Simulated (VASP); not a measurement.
Here is a VASP 6.6.1 calculation.

File INCAR:

```
PREC     = Accurate       # precision mode
ENCUT    = 520            # plane-wave cutoff, eV
EDIFF    = 1E-6           # SCF threshold, eV
ISMEAR   = -1             # smearing method
SIGMA    = 0.05           # smearing width, eV
LREAL    = Auto         
LASPH    = True           # aspherical terms in the spheres
NELM     = 120            # most SCF steps
ALGO     = Normal         # electronic algorithm
ISIF     = 2              # what is computed and relaxed
LWAVE    = False          # write WAVECAR
LCHARG   = False          # write CHGCAR
GGA      = PE             # functional
NBANDS   = 47             # bands
GGA_COMPAT= False
```

KPOINTS

```
regular mesh
0
Gamma
  2 2 2
```

File POSCAR:

```
MgAl6N8
1.0
   -3.1100000000     -5.3866780000      0.0000000000
    4.6650000000     -2.6933390000      0.0000000000
    0.0000000000      0.0000000000      4.9800000000
Al N Mg
6 8 1
Direct
    0.4878885327      0.6803932126     -0.0032130522
    0.2436010298      0.1253899684      0.0388698795
    0.2484771886      0.8343384901      0.4992803213
    0.0035505061      0.6739807232      0.0008670683
    0.0113941015      0.3391729166      0.4981919679
    0.7541404427      0.8226989875      0.4967542169
    0.4975951397      0.6975168027      0.3602550201
    0.3554426455      0.3892680874      0.8635522088
    0.2420620478      0.1565884177      0.3870851406
    0.2426455937      0.8440063872      0.8691744980
    0.0061303959      0.6636014001      0.3686975904
    0.1274979806      0.3849821478      0.8558520080
    0.7736430111      0.1570820503      0.4776921687
    0.7473635547      0.7208072144      0.8480164659
    0.5085681546      0.3435067440      0.4949244980
```

Potentials or basis: VASP PAW PBE potentials, release 64 (Al, N, Mg_sv).

Run with:

```console
$ cat potpaw_PBE.64/Al/POTCAR potpaw_PBE.64/N/POTCAR potpaw_PBE.64/Mg_sv/POTCAR > POTCAR
$ mpirun -np 1 vasp_std > vasp.out
```

Problem. What does it give for the largest force?

Solution. 0.117 eV/Å.

Problem. Estimate the band gap on the k mesh.

Solution. Zero (band 34 reaches 5.00 eV, above the bottom of band 35 at 4.73 eV).

Forces on the atoms (eV/Å):
```
Al  -0.003  0.016 -0.007
Al   0.015  0.006  0.001
Al  -0.004 -0.001  0.000
Al  -0.021 -0.002  0.008
Al   0.006 -0.021  0.015
Al   0.006  0.003  0.003
N    0.027 -0.018 -0.008
N   -0.037 -0.110  0.016
N   -0.004  0.028 -0.003
N   -0.019 -0.002 -0.008
N    0.004 -0.003 -0.002
N    0.059  0.097 -0.013
N   -0.040  0.000 -0.001
N    0.007  0.011 -0.003
Mg   0.004 -0.005  0.002
```

Caveat: the k points lie up to 0.63 Å⁻¹ apart.

A second look at the settings:

A setting needs another look in the VASP run above. ENCUT = 520 eV leaves little margin over the default cutoff (ENMAX) of the Mg_sv potential. An incomplete basis shows most in the stress, where it acts as a false pressure (Pulay stress), and so also in a relaxed cell. The usual choice for stresses is about 1.3 times the largest ENMAX.

So the calculation was run again with this line in the INCAR, and nothing else changed:

```
ENCUT = 650
```

|  | first run | second run |
| --- | --- | --- |
| pressure (GPa) | 18.93 | 18.97 |
| largest force on an atom (eV/Å) | 0.117 | 0.116 |

Here the values hardly move, which could only be known by checking.

Both runs used VASP 6.6.1, the later one in a build with local bug fixes that don't change this comparison. The second took 83 s on one core of an Intel Xeon 6975P-C, on a shared host.
